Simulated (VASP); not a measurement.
# Ce (Fm-3m) in VASP: further runs, part 2 of 2

VASP 6.6.1.

## 3. Single point, PBE

INCAR

```
SYSTEM = Ce
PREC = Accurate ; ENCUT = 500
EDIFF = 1E-6 ; ISMEAR = 0
SIGMA = 0.6 ; LREAL = .FALSE.
LASPH = .TRUE. ; NELM = 200
ALGO = Normal ; ISIF = 2
LWAVE = .FALSE. ; LCHARG = .FALSE.
GGA = PE ; NBANDS = 12
GGA_COMPAT = .FALSE. ; LMAXMIX = 6
```

KPOINTS

```
regular mesh
0
G
  11 11 11
  0 0 0
```

POSCAR

```
Ce
1.0
    0.0000000000      2.3774557595      2.3774557595
    2.3774557595      0.0000000000      2.3774557595
    2.3774557595      2.3774557595      0.0000000000
Ce
1
Direct
    0.0000000000      0.0000000000      0.0000000000
```

Potentials or basis: VASP PAW PBE potentials, release 64 (Ce).

Run with:

```bash
> cat potpaw_PBE.64/Ce/POTCAR > POTCAR
> mpirun -np 1 vasp_std > vasp.out
```

OUTCAR:

```text
SYSTEM = Ce
   PREC = Accurate
   ENCUT = 500
   EDIFF = 1E-6
   ISMEAR = 0
   LREAL = .FALSE.
   LASPH = .TRUE.
   NELM = 200
   ISIF = 2
   GGA = PE

 ion  position               nearest neighbor table
   1  0.000  0.000  0.000-

  LATTYP: Found a face centered cubic cell.
 ALAT       =     4.7549115190

  Lattice vectors:

 A1 = (   0.0000000000,   2.3774557595,   2.3774557595)
 A2 = (   2.3774557595,   0.0000000000,   2.3774557595)
 A3 = (   2.3774557595,   2.3774557595,   0.0000000000)

Analysis of symmetry for initial positions (statically):
=====================================================================
 Subroutine PRICEL returns:
 Original cell was already a primitive cell.

 Routine SETGRP: Setting up the symmetry group for a
 face centered cubic supercell.

 Subroutine GETGRP returns: Found 48 space group operations
 (whereof 48 operations were pure point group operations)
 out of a pool of 48 trial point group operations.

The static configuration has the point symmetry O_h .

Analysis of symmetry for dynamics (positions and initial velocities):
=====================================================================
 Subroutine PRICEL returns:
[... 161 lines left out ...]
 Fermi energy:         9.2752414776

 k-point     1 :       0.0000    0.0000    0.0000
  band No.  band energies     occupation
      1     -25.3695      2.00000
      2      -6.6237      2.00000
      3      -6.6237      2.00000
      4      -6.6237      2.00000
      5       6.3437      2.00000
      6       9.2929      0.96683
      7       9.8871      0.14929
      8       9.8871      0.14929
      9       9.8871      0.14929
     10      10.6323      0.00138
     11      10.6323      0.00138
     12      10.6323      0.00138
[... 331 lines left out ...]
 k-point    24 :      -0.1818    0.1818    0.0000
  band No.  band energies     occupation
      1     -25.0423      2.00000
      2      -8.2434      2.00000
      3      -7.3245      2.00000
      4      -6.7929      2.00000
      5       8.7192      1.81004
      6       8.8986      1.62528
      7       9.3753      0.81360
      8       9.9730      0.10005
      9      10.0190      0.07961
     10      10.1487      0.03952
     11      10.2741      0.01855
     12      10.5403      0.00287

 [... further k-points ...]
[... 5 lines left out ...]
  --------------------------------------------------------------------------------------
  -------------------------------------------------------------------------------------
  Total        0.3896208      0.3896208      0.3896208      0.0000000      0.0000000     -0.0000000
  in kB       23.2265836     23.2265836     23.2265836      0.0000000      0.0000000     -0.0000000
  external PRESSURE =      23.2265836 kB  Pullay stress =       0.0000000 kB

 VOLUME and BASIS-vectors are now :
 -----------------------------------------------------------------------------
  energy-cutoff  :      500.00
  volume of cell :       26.88
      direct lattice vectors                 reciprocal lattice vectors
     0.000000000  2.377455760  2.377455760    -0.210308856  0.210308856  0.210308856
     2.377455760  0.000000000  2.377455760     0.210308856 -0.210308856  0.210308856
     2.377455760  2.377455760  0.000000000     0.210308856  0.210308856 -0.210308856

 POSITION                                       TOTAL-FORCE (eV/Angst)
 -----------------------------------------------------------------------------------
      0.00000      0.00000      0.00000         0.000000      0.000000      0.000000
 -----------------------------------------------------------------------------------
    total drift:                                0.000000     -0.000000      0.000000

  FREE ENERGIE OF THE ION-ELECTRON SYSTEM (eV)
  ---------------------------------------------------
  free  energy   TOTEN  =        -6.2087718102 eV

  energy  without entropy=       -5.6055963291  energy(sigma->0) =       -5.90718407
```

OSZICAR:

```text
N       E                     dE             d eps       ncg     rms          rms(c)
DAV:   1     0.925833262952E+02    0.92583E+02   -0.50606E+03  1352   0.124E+03
DAV:   2    -0.682346584254E+00   -0.93266E+02   -0.87570E+02  1740   0.187E+02
DAV:   3    -0.643046400655E+01   -0.57481E+01   -0.55319E+01  1532   0.676E+01
DAV:   4    -0.665378175856E+01   -0.22332E+00   -0.21741E+00  2512   0.984E+00
DAV:   5    -0.665854764058E+01   -0.47659E-02   -0.47404E-02  2144   0.157E+00    0.889E+00
DAV:   6    -0.690181328254E+01   -0.24327E+00   -0.95123E+00  2120   0.197E+01    0.718E+00
DAV:   7    -0.628819623811E+01    0.61362E+00   -0.48837E+00  2236   0.177E+01    0.399E+00
DAV:   8    -0.620871219252E+01    0.79484E-01   -0.60515E-01  2192   0.539E+00    0.509E-01
DAV:   9    -0.620822233696E+01    0.48986E-03   -0.26469E-02  2264   0.118E+00    0.172E-01
DAV:  10    -0.620875643617E+01   -0.53410E-03   -0.29475E-03  2388   0.233E-01    0.109E-01
DAV:  11    -0.620878301645E+01   -0.26580E-04   -0.11626E-04  2012   0.872E-02    0.402E-02
DAV:  12    -0.620877322788E+01    0.97886E-05   -0.30403E-05  2264   0.360E-02    0.126E-02
DAV:  13    -0.620877204368E+01    0.11842E-05   -0.11954E-05  2460   0.165E-02    0.747E-03
DAV:  14    -0.620877181024E+01    0.23344E-06   -0.78140E-06  2016   0.118E-02
   1 F= -.62087718E+01 E0= -.59071841E+01  d E =-.603175E+00
```

Run time: 32 s. Hardware: 1 thread of Intel Xeon Platinum 8375C at 2.90GHz (Ice Lake), shared host; peak memory 0.17 GiB.

What came out:

| Quantity | Value |
| --- | --- |
| Free energy | -6.2088 eV |
| Pressure | 2.3 GPa |
| Band gap on the k mesh | zero (band 6 reaches 9.64 eV, above the bottom of band 7 at 9.20 eV) |

Caveat: spin-orbit coupling is left out, which moves the levels of the heavy elements. Spin polarisation is off, so any magnetic state and its effect on volume and gap are missing.

## 4. Single point, PBE

Edit INCAR of step 3 so:

```diff
@@ -3,3 +3,3 @@
 EDIFF = 1E-6 ; ISMEAR = 0
-SIGMA = 0.6 ; LREAL = .FALSE.
+SIGMA = 1.0 ; LREAL = .FALSE.
 LASPH = .TRUE. ; NELM = 200
```

KPOINTS is that of step 3.

POSCAR is that of step 3.

Run with:

```bash
> cat potpaw_PBE.64/Ce/POTCAR > POTCAR
> mpirun -np 1 vasp_std > vasp.out
```

It took 41 s on 1 thread of Intel Xeon Platinum 8375C at 2.90GHz (Ice Lake), shared host; peak memory 0.17 GiB.

It converged, with:

| Quantity | Value |
| --- | --- |
| Free energy | -6.7267 eV |
| Pressure | 5.9 GPa |
| Band gap on the k mesh | zero (band 6 reaches 9.85 eV, above the bottom of band 7 at 9.30 eV) |

Levels at points of the mesh, in eV from the Fermi level:
```
           k point  band 2  band 3  band 4  band 5  band 6  band 7  band 8  band 9  band 10  band 11
(0.00, 0.00, 0.00)  -15.79  -15.79  -15.79   -2.94    0.28    0.91    0.91    0.91     1.69     1.69
```

Caveat: spin-orbit coupling is left out, which moves the levels of the heavy elements. Spin polarisation is off, so any magnetic state and its effect on volume and gap are missing.

## 5. Single point, PBE

INCAR

```
SYSTEM = Ce
PREC = Accurate ; ENCUT = 500
EDIFF = 1E-6 ; ISMEAR = 1
SIGMA = 0.01 ; LREAL = .False.
LASPH = .True. ; NELM = 200
ALGO = Normal ; ISIF = 2
LWAVE = .False. ; LCHARG = .False.
GGA = PE ; NBANDS = 12
GGA_COMPAT = .False. ; LMAXMIX = 6
```

KPOINTS

```
Automatic mesh
0
Gamma
  11 11 11
  0 0 0
```

POSCAR is that of step 4.

Run with:

```bash
> cat potpaw_PBE.64/Ce/POTCAR > POTCAR
> mpirun -np 1 vasp_std > vasp.out
```

Wall time 28 s (1 thread of Intel Xeon Platinum 8375C at 2.90GHz (Ice Lake), shared host); peak memory 0.17 GiB.

The run converged. Its results:

- Free energy: -5.9367 eV
- Pressure: -0.8 GPa
- Band gap on the k mesh: zero (band 6 reaches 9.43 eV, above the bottom of band 7 at 9.10 eV)

Levels at points of the mesh, in eV from the Fermi level:
```tsv
k point	band 3	band 4	band 5	band 6	band 7	band 8	band 9	band 10
(0.00, 0.00, 0.00)	-15.93	-15.93	-2.85	-0.15	0.42	0.42	0.42	1.15
```

Caveat: spin-orbit coupling is left out, which moves the levels of the heavy elements.

## 6. Single point, PBE

INCAR

```
SYSTEM = Ce
ALGO = Normal ; EDIFF = 1E-6
ENCUT = 500 ; GGA = PE
GGA_COMPAT = .False. ; ISIF = 2
ISMEAR = 1 ; LASPH = .True.
LCHARG = .False. ; LMAXMIX = 6
LREAL = .False. ; LWAVE = .False.
NBANDS = 12 ; NELM = 200
PREC = Accurate ; SIGMA = 0.03
```

KPOINTS

```
k-points
0
Gamma
  11 11 11
  0 0 0
```

POSCAR is that of step 5.

Potentials or basis: VASP PAW PBE potentials, release 64 (Ce).

Run with:

```bash
> cat potpaw_PBE.64/Ce/POTCAR > POTCAR
> mpirun -np 1 vasp_std > vasp.out
```

It took 27 s on 1 thread of Intel Xeon Platinum 8375C at 2.90GHz (Ice Lake), shared host; peak memory 0.17 GiB.

Results (log left out):

```
Free energy            : -5.9367 eV
Pressure               : -0.8 GPa
Band gap on the k mesh : zero (band 6 reaches 9.43 eV, above the bottom of band 7 at 9.10 eV)
```

Levels at points of the mesh, in eV from the Fermi level:
```
           k point  band 4  band 5  band 6  band 7  band 8  band 9
(0.00, 0.00, 0.00)  -15.93   -2.86   -0.16    0.41    0.41    0.41
```

Caveat: spin-orbit coupling is left out, which moves the levels of the heavy elements. Spin polarisation is off, so any magnetic state and its effect on volume and gap are missing.

## 7. The runs side by side

| smearing | gap on the mesh (eV) | pressure (GPa) |
| --- | --- | --- |
| gaussian 0.3 eV | none | -0.1 |
| gaussian 0.6 eV | none | 2.3 |
| gaussian 1 eV | none | 5.9 |
| methfessel-paxton 0.01 eV | none | -0.8 |
| methfessel-paxton 0.03 eV | none | -0.8 |

Alike in all rows: task single point; level PBE; potentials or basis VASP PAW PBE potentials, release 64 (Ce); no spin polarisation; cell as given; k mesh 11 × 11 × 11; cutoff (eV) 500.

Every run on the cell as given and a fine mesh finds a metal.

Caveats: spin-orbit coupling is left out, which moves the levels of the heavy elements.

Absolute energies hang on the potentials; compare differences alone.

Follow-up:

There is a warning in the output of one of the VASP runs behind these results (Ce, PBE, 11×11×11 mesh):

```
Your highest band is occupied at some k-points! Unless you are
performing a calculation for an insulator or semiconductor, without
unoccupied bands, you have included TOO FEW BANDS!! Please increase
the parameter NBANDS in file INCAR to ensure that the highest band
is unoccupied at all k-points. It is always recommended to include
a few unoccupied bands to accelerate the convergence of
molecular-dynamics runs (even for insulators or semiconductors),
since the presence of unoccupied bands improves wavefunction
prediction and helps to suppress 'band-crossings'.
```

With 12 bands the highest one wasn't always empty. A run without an empty band can't tell whether further states should be occupied, and if they should, its results are off.

So the calculation was run again with this line in the INCAR, all else as before:

```
NBANDS = 18
```

The warning no longer appears.

|  | first run | second run |
| --- | --- | --- |
| energy per atom, σ → 0 (eV) | -5.9507 | -5.9441 |
| pressure (GPa) | 5.94 | 6.24 |

With the change the energy per atom rises by 0.0066 eV and the pressure rises by 0.30 GPa. As far as this setting goes, the second run's values are the better ones. The other settings and the input cell are as before, and weren't tested.

Both runs used VASP 6.6.1, the later one in a build with local bug fixes that don't change this comparison. The second took 17 s on one core of an Intel Xeon Platinum 8259CL, on a shared host.
